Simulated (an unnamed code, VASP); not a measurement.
# Cross-check of HfO2 between VASP and the unnamed code, part 2 of 2

Aim: how closely do two programs agree when they are given the same cell, functional and k mesh? The cell is taken from a series of runs on this material, whose earlier steps may have relaxed, scaled, displaced or heated it; both programs get it as it stands.

VASP 6.6.1 and the unnamed code.

So far: Set-up; VASP: zone-centre phonons, PBE.

### 3. The unnamed code: zone-centre phonons, PBE

Level of this step: the unnamed code beside VASP: Kohn-Sham DFT, plane waves, PBE (unnamed code).

The unnamed code runs on its PAW soft_1 files.

The same cell, functional and mesh now go to the unnamed code, which takes its cutoff from its data sets.

The input, input.yaml:

```yaml
crystal:
  lattice:
    - [3.4150024423, 0.0, 0.0]
    - [-1.7075012212, 2.957478869, 0.0]
    - [0.0, 0.0, 28.308]
  atoms:
    - { symbol: Hf, position: [0.0, 0.0, 0.3532570298] }
    - { symbol: O, position: [0.3333333333, 0.6666666667, 0.3848788199] }
    - { symbol: O, position: [0.6666666667, 0.3333333333, 0.3216352397] }
  periodic: [true, true, false]
kpoints:
  mp_grid: { grid: [9, 9, 1] }
hamiltonian:
  xc: pbe
  pseudopotentials: { kind: paw, paw: { folder: soft_1 } }
scf:
  occupations: { method: fixed }
output:
  eigenvalues: true
phonons:
  method: dfpt
```

Started as:

```
$ dft run input.yaml --threads 4 --pin off --max-ram 16384MiB --backend cpu --events-out ev --progress --plain --runs-dir out
```

Numbers of over 12 decimals in the logs are rounded to 6 here.

The program printed:

```text
Warning: crystal.symmetry: narrowed to the stabiliser of the run's FFT grids — unitary ops 12 → 6. A phonons.method: dfpt run fills in the rows of the dynamical matrix that it does not solve by its symmetry operations, which is exact only for operations that map its FFT grids onto themselves: filled in by any other, the frequencies could depend on the order in which like atoms are typed, or, by more than the grids' own error, on where the crystal sits among the grids' points. Excluded: 6 operations. The run can therefore solve more perturbations, solve them on more k-points, or both, and cost more. [rest of the remark cut]
Engine: dft, aarch64-unknown-linux-gnu
Pseudopotentials: kind: paw
Pseudopotential: Hf, paw, valence charge 26, recommended cutoff 420 eV (normal), soft_1/Hf.paw
Pseudopotential: O, paw, valence charge 6, recommended cutoff 420 eV (normal), soft_1/O.paw
Functional definition: PBE
  parameter kappa = 0.804
  parameter beta = 0.066725
  exchange = pbe_x(kappa = kappa, mu = beta*pi^2/3)
  correlation = pbe_c(beta = beta)
Crystal: 3 atoms, lattice volume = 285.905 Å³
Basis set: ecut = 420 eV, 5579 PW (Γ), exchange–correlation on 48×48×384 points (8 copies of the dense FFT grid, shifted against one another)
Bands: 23, of which v1, the nominal top of the filled ones, is band 19 counted from 1 (18 counted from 0)
Symmetry: 12 space group operations
k-points: 25 of 81 (irreducible under 2 space group operations, time reversal used)
Non-local potential: Hf, projectors of the file, l = 0: 3, l = 1: 2, l = 2: 2, l = 3: 3
Non-local potential: O, projectors of the file, l = 0: 2, l = 1: 2, l = 2: 1
PAW form: soft (Blöchl's): semilocal exchange-correlation on the pseudo side does not see the compensation charge
PAW one-centre angular grid: Hf, 590 points (default); XC on 64 Gauss nodes
PAW one-centre angular grid: O, 110 points (default); XC on 64 Gauss nodes
Initial density: superposition of atomic densities (neutral atoms: chi_scale 0, normalization atom)
Initial wavefunctions: pseudopotential atomic-orbital guess
Functional: x = pbe(κ = 0.804, μ = 0.219515), c = pbe(β = 0.066725)
SCF iter   1: F=—  HF=-16866.163262 eV  |F-HF|=—  |Δ(HF+E_count)|=         —  Δρ=7.17e-2  dr2=1.66e1  ethr=3.10e-3  ⟨swp⟩=6.1  Hψ=2833  notcnv=0  defer=48
preconditioner: auto → none  [insulator: Δε(μ)=7.663 eV  Ē_g=17.698 eV  n_scr=16 (ndim 8)  ℏωp=13.2 eV  f_vac=0.812  ε∞_Penn≈1.6]
SCF iter   2: F=—  HF=-16863.849173 eV  |F-HF|=—  |Δ(HF+E_count)|=    2.31e0  Δρ=6.98e-2  dr2=1.04e1  ethr=3.10e-3  ⟨swp⟩=5.0  Hψ=2067  notcnv=0  defer=33
SCF iter   3: F=—  HF=-16861.652922 eV  |F-HF|=—  |Δ(HF+E_count)|=    2.20e0  Δρ=1.13e-2  dr2=3.92e-1  ethr=3.10e-3  ⟨swp⟩=4.9  Hψ=1839  notcnv=0  defer=42
SCF iter   4: F=—  HF=-16861.633057 eV  |F-HF|=—  |Δ(HF+E_count)|=   1.99e-2  Δρ=6.31e-3  dr2=1.50e-1  ethr=1.03e-3  ⟨swp⟩=4.0  Hψ=1432  notcnv=0  defer=47
SCF iter   5: F=—  HF=-16861.593991 eV  |F-HF|=—  |Δ(HF+E_count)|=   3.91e-2  Δρ=2.91e-3  dr2=3.55e-2  ethr=3.95e-4  ⟨swp⟩=3.2  Hψ=1174  notcnv=0  defer=46
SCF iter   6: F=—  HF=-16861.583730 eV  |F-HF|=—  |Δ(HF+E_count)|=   1.03e-2  Δρ=6.20e-4  dr2=1.52e-3  ethr=9.35e-5  ⟨swp⟩=3.3  Hψ=1148  notcnv=0  defer=46
SCF iter   7: F=—  HF=-16861.583861 eV  |F-HF|=—  |Δ(HF+E_count)|=   1.30e-4  Δρ=3.52e-4  dr2=4.19e-4  ethr=4.00e-6  ⟨swp⟩=3.2  Hψ=1417  notcnv=0  defer=49
SCF iter   8: F=—  HF=-16861.583763 eV  |F-HF|=—  |Δ(HF+E_count)|=   9.75e-5  Δρ=7.51e-5  dr2=1.92e-5  ethr=1.10e-6  ⟨swp⟩=2.6  Hψ=1172  notcnv=0  defer=48
SCF iter   9: F=—  HF=-16861.583746 eV  |F-HF|=—  |Δ(HF+E_count)|=   1.66e-5  Δρ=3.07e-5  dr2=3.94e-6  ethr=5.05e-8  ⟨swp⟩=3.4  Hψ=1247  notcnv=0  defer=48
SCF iter  10: F=—  HF=-16861.583735 eV  |F-HF|=—  |Δ(HF+E_count)|=   1.11e-5  Δρ=7.45e-6  dr2=1.92e-7  ethr=1.04e-8  ⟨swp⟩=2.8  Hψ=1102  notcnv=0  defer=45
SCF iter  11: F=—  HF=-16861.583735 eV  |F-HF|=—  |Δ(HF+E_count)|=   7.19e-8  Δρ=1.95e-6  dr2=1.12e-8  ethr=5.05e-10  ⟨swp⟩=3.0  Hψ=1210  notcnv=0  defer=44
SCF iter  12: F=—  HF=-16861.583735 eV  |F-HF|=—  |Δ(HF+E_count)|=   1.93e-9  Δρ=2.74e-7  dr2=1.66e-10  ethr=2.95e-11  ⟨swp⟩=3.3  Hψ=1206  notcnv=0  defer=44
SCF iter  13: F=-16861.583735 eV  HF=-16861.583735 eV  |F-HF|=1.09e-11  |Δ(HF+E_count)|=  7.28e-12  Δρ=5.92e-8  dr2=7.98e-12  ethr=1.00e-12  ⟨swp⟩=19.0  Hψ=5690  notcnv=0
SCF 1 converged in 13 iterations: F = -16861.583735 eV  dr2 = 7.98e-12
  greatest PAW one-centre occupation: 0.999 electrons in one spin orbital (limit 2), on the Hf atom at site 0 (counted from 0), in its partial waves of l = 0
DFPT response loops at Γ: preconditioner auto → none (the input reference at scf.mixing.eps_inf says where Resta's filter doesn't serve); β = 0.50; Broyden in place of MSR1
SCF converged after 13 iterations
Free energy (F): -16861.583735 eV
Harris-Foulkes:  -16861.583735 eV  (|F-HF|=1.09e-11)
Internal energy: -16861.583735 eV  (E = F + TS)
E sigma→0 (E₀):  -16861.583735 eV
Fermi energy:    -7.364755 eV
--- Per-component energies (eV) ---
  E_band       = -810.073860
  E_kinetic    = 734.252055
  E_local      = -88663.721822  (includes V_loc(G=0)·N_el)
  E_nonlocal   = 167.559988
  E_hartree    = 43765.927507
  E_xc         = -407.031999
  E_vxc        = -433.878894  (∫ρ·V_xc dr)
  E_paw        = -8023.279463  (= ΣΔE_a)
  E_vpaw       = -146.142187  (= ΣTr[D̂ρ^β])
  E_aug_tail   = 0.001645  (compensation charges beyond the density's cutoff)
  E_ewald      = 35564.708353
  E_smearing   = -0.000000  (= −TS)
  E_closure    = 0.000000  (closes the sum)
  Σ components = -16861.583735   (vs F -16861.583735, Δ=0.00e0)
--- Band table (eV; the first three rows and the last of 25) ---
  k-point 0: bands = [... 15 lower, -10.1003, -7.9309, -7.6070, -7.6070, -2.7943, -2.6565, -2.6565, -0.6396]
  k-point 1: bands = [... 15 lower, -10.0224, -8.0676, -7.7730, -7.7669, -2.6801, -2.4256, -2.3977, -0.5344]
  k-point 2: bands = [... 15 lower, -9.9718, -8.6539, -8.1147, -7.5247, -2.6251, -1.9753, -1.9166, -0.2775]
  k-point 24: bands = [... 15 lower, -9.8662, -8.6181, -8.4642, -7.4060, -2.6046, -1.8112, -1.5910, 0.7073]
--- Phonons (Γ-DFPT): 6 representative perturbations + reference, on 25 of 81 k-points (Σ response iterations 29) ---
  ASR residual: 4.088e-5 → 0.000e0 eV/Å²; symmetrization residual: 3.628e-6 eV/Å²
  The last average, over the group as it would stand without the narrowing to the FFT grids, took up to 1.554e-6 eV/Å² of the zone centre's force constants
  ASR residual per site (eV/Å²): 4.09e-5 9.33e-6 1.28e-5
  Γ frequencies (cm⁻¹): 0.00 0.00 0.00 150.70 150.70 470.72 470.72 472.27 490.24
  non-analytic LO–TO correction: not included (Born effective charges unavailable; polar crystals: no LO–TO splitting at Γ)
```

Elapsed: 38 s, on 4 threads of Arm Neoverse V1, shared host; peak memory 0.99 GiB.

### 4. Comparison

Known differences besides the potentials themselves: fixed occupations in the unnamed code, narrow Gaussian smearing in VASP; the unnamed code cuts the interaction across the vacuum, VASP repeats the sheet with a dipole correction (LDIPOL); the data sets hold 38 valence electrons in the unnamed code (on its PAW soft_1 files) and 22 in VASP; the cutoff is 420 eV in the unnamed code and 600 eV in VASP. Total energies have different zeros and are not compared.

The two programs side by side:

```
                              quantity  unnamed  VASP  difference
frequency 1 of the sorted lists (cm⁻¹)     0.0  -45.7       +45.7
```

That frequency is where the two lists differ most. Here are all the zone-centre modes by rising frequency (cm⁻¹; imaginary ones negative). Three are rigid translations and should lie at zero:

```
program                                                        modes
 unnamed     0.0, 0.0, 0.0, 150.7, 150.7, 470.7, 470.7, 472.3, 490.2
   VASP  -45.7, -0.3, -0.3, 137.5, 137.5, 428.2, 465.0, 465.0, 490.4
```

Not compared: the zone-centre modes one by one (VASP has an acoustic mode far from zero). Where the cell holds vacuum, a pressure given here is an average over it and none of the material.

### 5. What the set-up changes

Further runs change the set-up of one program: the unnamed code's method, potentials or start, or VASP's data sets, cutoff or form of LDA. The table gives that difference for each run.

```
                                run  frequency 1 of the sorted lists (cm⁻¹)
                           as above                                      46
VASP with the data sets Hf_sv and O                                     247
```

### 6. Summary of results

| Property | Result |
| --- | --- |
| difference in frequency 1 of the sorted lists (zone-centre phonons, PBE) | 46 cm⁻¹ |

In words: The difference in frequency 1 of the sorted lists is 46 cm⁻¹ (zone-centre phonons, PBE). The data sets hold unlike numbers of valence electrons (38 in the unnamed code and 22 in VASP), so part of the differences may come from the potentials. Zone-centre phonons, PBE, VASP with the data sets Hf_sv and O: the difference in frequency 1 of the sorted lists goes from 46 to 247 cm⁻¹. Such differences can come from data sets, numerical settings and the points named under the comparisons, not from the functional's error against experiment.

### A fault in the set-up: the dipole correction in a response run

The main run discussed here is shown in an earlier part, not in this one.

The input of VASP's phonon run of HfO2 at PBE with Hf_pv + O combines linear response (IBRION = 8) with the dipole correction (LDIPOL). VASP doesn't warn of that, but in this version the combination can spoil the modes that move atoms along the normal. The modes show it: a free slab can be moved in any direction at no cost, so three of them must be zero, yet only two lie within 10 cm⁻¹ of zero.

The rerun leaves the dipole correction out. Changes to INCAR:

```diff
-LDIPOL = .TRUE.
-IDIPOL = 3
-DIPOL = 0.5 0.5 0.353
-LVHAR = .TRUE.
-KPAR = 2
+KPAR = 4
```

KPAR shares the k points among the ranks. Before and after:

| run | LDIPOL |
| --- | --- |
| first run | on |
| rerun | off |
| finite displacements | on |

The modes in cm⁻¹, with imaginary ones negative and each column sorted, so that a row need not be the same vibration throughout:

| no. | first run | rerun | finite displacements | unnamed code, unchanged |
| --- | --- | --- | --- | --- |
| 1 | -45.7 | -0.3 | -0.1 | 0.0 |
| 2 | -0.3 | -0.3 | -0.1 | 0.0 |
| 3 | -0.3 | -0.1 | 0.0 | 0.0 |
| 4 | 137.5 | 137.5 | 138.3 | 150.7 |
| 5 | 137.5 | 137.5 | 138.3 | 150.7 |
| 6 | 428.2 | 465.0 | 465.1 | 470.7 |
| 7 | 465.0 | 465.0 | 465.1 | 470.7 |
| 8 | 465.0 | 466.7 | 473.3 | 472.3 |
| 9 | 490.4 | 489.4 | 489.6 | 490.2 |

Finite displacements (IBRION = 6) are an independent check, and do work with the dipole correction. Row by row, the rerun and that check differ by at most 6.6 cm⁻¹. The first run was on 2 MPI ranks of AMD EPYC 7R43 (Zen 3), shared host. The new runs used another build of VASP 6.6.1, on 4 MPI ranks of AMD EPYC (Zen 3) in a virtual machine, shared host.

The same test was made on these other runs of the study (modes are numbered from the lowest):

| run | quantity | first | rerun |
| --- | --- | --- | --- |
| PBE phonon run, Hf_sv + O | mode 1 (cm⁻¹) | -247.3 | -0.1 |
|  | mode 6 (cm⁻¹) | 346.9 | 467.9 |

The run with the data sets Hf_sv and O had the dipole correction on too, so the difference in frequency given for it above doesn't measure what the data sets change. Row by row, its rerun and the unnamed code differ by at most 4.2 cm⁻¹.

Row by row, the first run and the rerun differ most at no. 1 (-45.7 against -0.3 cm⁻¹) and no. 6 (428.2 against 465.0 cm⁻¹). Row by row, the rerun and the unnamed code differ most at no. 4 (137.5 against 150.7 cm⁻¹) and no. 5 (137.5 against 150.7 cm⁻¹). The new values replace the first ones. Whatever else rests on the first run is still printed as it gave it, and may be off too.

[Lines on the potential files, build, host, timing and source positions are cut from VASP's logs without a mark.]

[Logs are printed without paths, hosts, clocks, repeated set-up lines and the standing remarks that a program may print on its own settings, such as how far it seeks lower states.]

[Hosts, paths, dates, database ids (printed as entryN), source tags and the programs' standing remarks are cut or masked in the printed files.]

[VASP runs that did not converge can be left out without a line of their own.]
